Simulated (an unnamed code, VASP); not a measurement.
# MgO: VASP beside the unnamed code

INCAR

```
SYSTEM = MgO
  ALGO = Normal
  EDIFF = 1E-6
  ENCUT = 600
  GGA_COMPAT = .FALSE.
  ISIF = 2
  ISMEAR = 0
  LASPH = .TRUE.
  LCHARG = .FALSE.
  LREAL = .FALSE.
  LWAVE = .FALSE.
  NBANDS = 15
  NELM = 120
  PREC = Accurate
  SIGMA = 0.05
```

The input KPOINTS:

```
k-points
0
G
  9 9 8
  0 0 0
```

Contents of POSCAR:

```
MgO
1.0
    2.8498802763      0.0000000000      0.0000000000
   -1.4249401382      2.4680687170      0.0000000000
    0.0000000000      0.0000000000      2.7198752000
Mg O
1 1
Direct
    0.0000000000      0.0000000000      0.0000000000
    0.3333333333      0.6666666667      0.5000000000
```

Input for the unnamed code:

```yaml
crystal:
  lattice:
    - [2.8498802763, 0.0, 0.0]
    - [-1.4249401382, 2.468068717, 0.0]
    - [0.0, 0.0, 2.7198752]
  atoms:
    - { symbol: Mg, position: [0.0, 0.0, 0.0] }
    - { symbol: O, position: [0.3333333333, 0.6666666667, 0.5] }
basis:
  ecutwfc: 420
kpoints:
  mp_grid: { grid: [9, 9, 8] }
hamiltonian:
  xc: lda
scf:
  occupations: { method: gaussian, width: 0.05 }
output:
  forces: true
  stress: true
  eigenvalues: true
```

Change from the starting cell: strain -0.030 along x and y, +0.015 along z, atoms carried along.

Alike in both runs: task single point; functional LDA; k mesh 9 × 9 × 8; occupations gaussian, width 0.05 eV; no spin polarisation.

|  | VASP | unnamed code |
| --- | --- | --- |
| version | VASP 6.6.1 | unnamed code |
| potentials or method | VASP PAW LDA potentials, release 64 (Mg_sv, O), cutoff 600 eV | scalar-relativistic, plane waves, PAW |
| valence electrons in the cell | 16 | 16 |

VASP gave:

| Quantity | Value |
| --- | --- |
| gap on the k mesh at the Fermi level (eV) | 3.11 |
| least direct gap on the mesh (eV) | 3.55 |

Problem. What did the unnamed code give for the same quantities?

Solution. gap on the k mesh at the Fermi level (eV): 3.09; least direct gap on the mesh (eV): 3.53.

LDA's correlation is that of Perdew and Zunger in VASP and of Perdew and Wang (1992) in the unnamed code.

Noted on VASP's run: the cutoff is short for stress, so the pressure is rough.

A second look at the settings:

A setting needs another look in the VASP run above. ENCUT = 600 eV leaves little margin over the default cutoff (ENMAX) of the Mg_sv potential. An incomplete basis shows most in the stress, where it acts as a false pressure (Pulay stress), and so also in a relaxed cell. The usual choice for stresses is about 1.3 times the largest ENMAX.

So the calculation was run again with this line in the INCAR, and nothing else changed:

```
ENCUT = 650
```

|  | first run | second run |
| --- | --- | --- |
| pressure (GPa) | -4.02 | -4.37 |
| gap on the k mesh (eV) | 3.11 | 3.11 |

With the change the pressure falls by 0.35 GPa. As far as this setting goes, the second run's values are the better ones. The other settings and the input cell are as before, and weren't tested.

Both runs used VASP 6.6.1, the later one in a build with local bug fixes that don't change this comparison.

The VASP run was started with:

```sh
cat potpaw_LDA.64/Mg_sv/POTCAR potpaw_LDA.64/O/POTCAR > POTCAR
mpirun -np 1 vasp_std > vasp.out
```
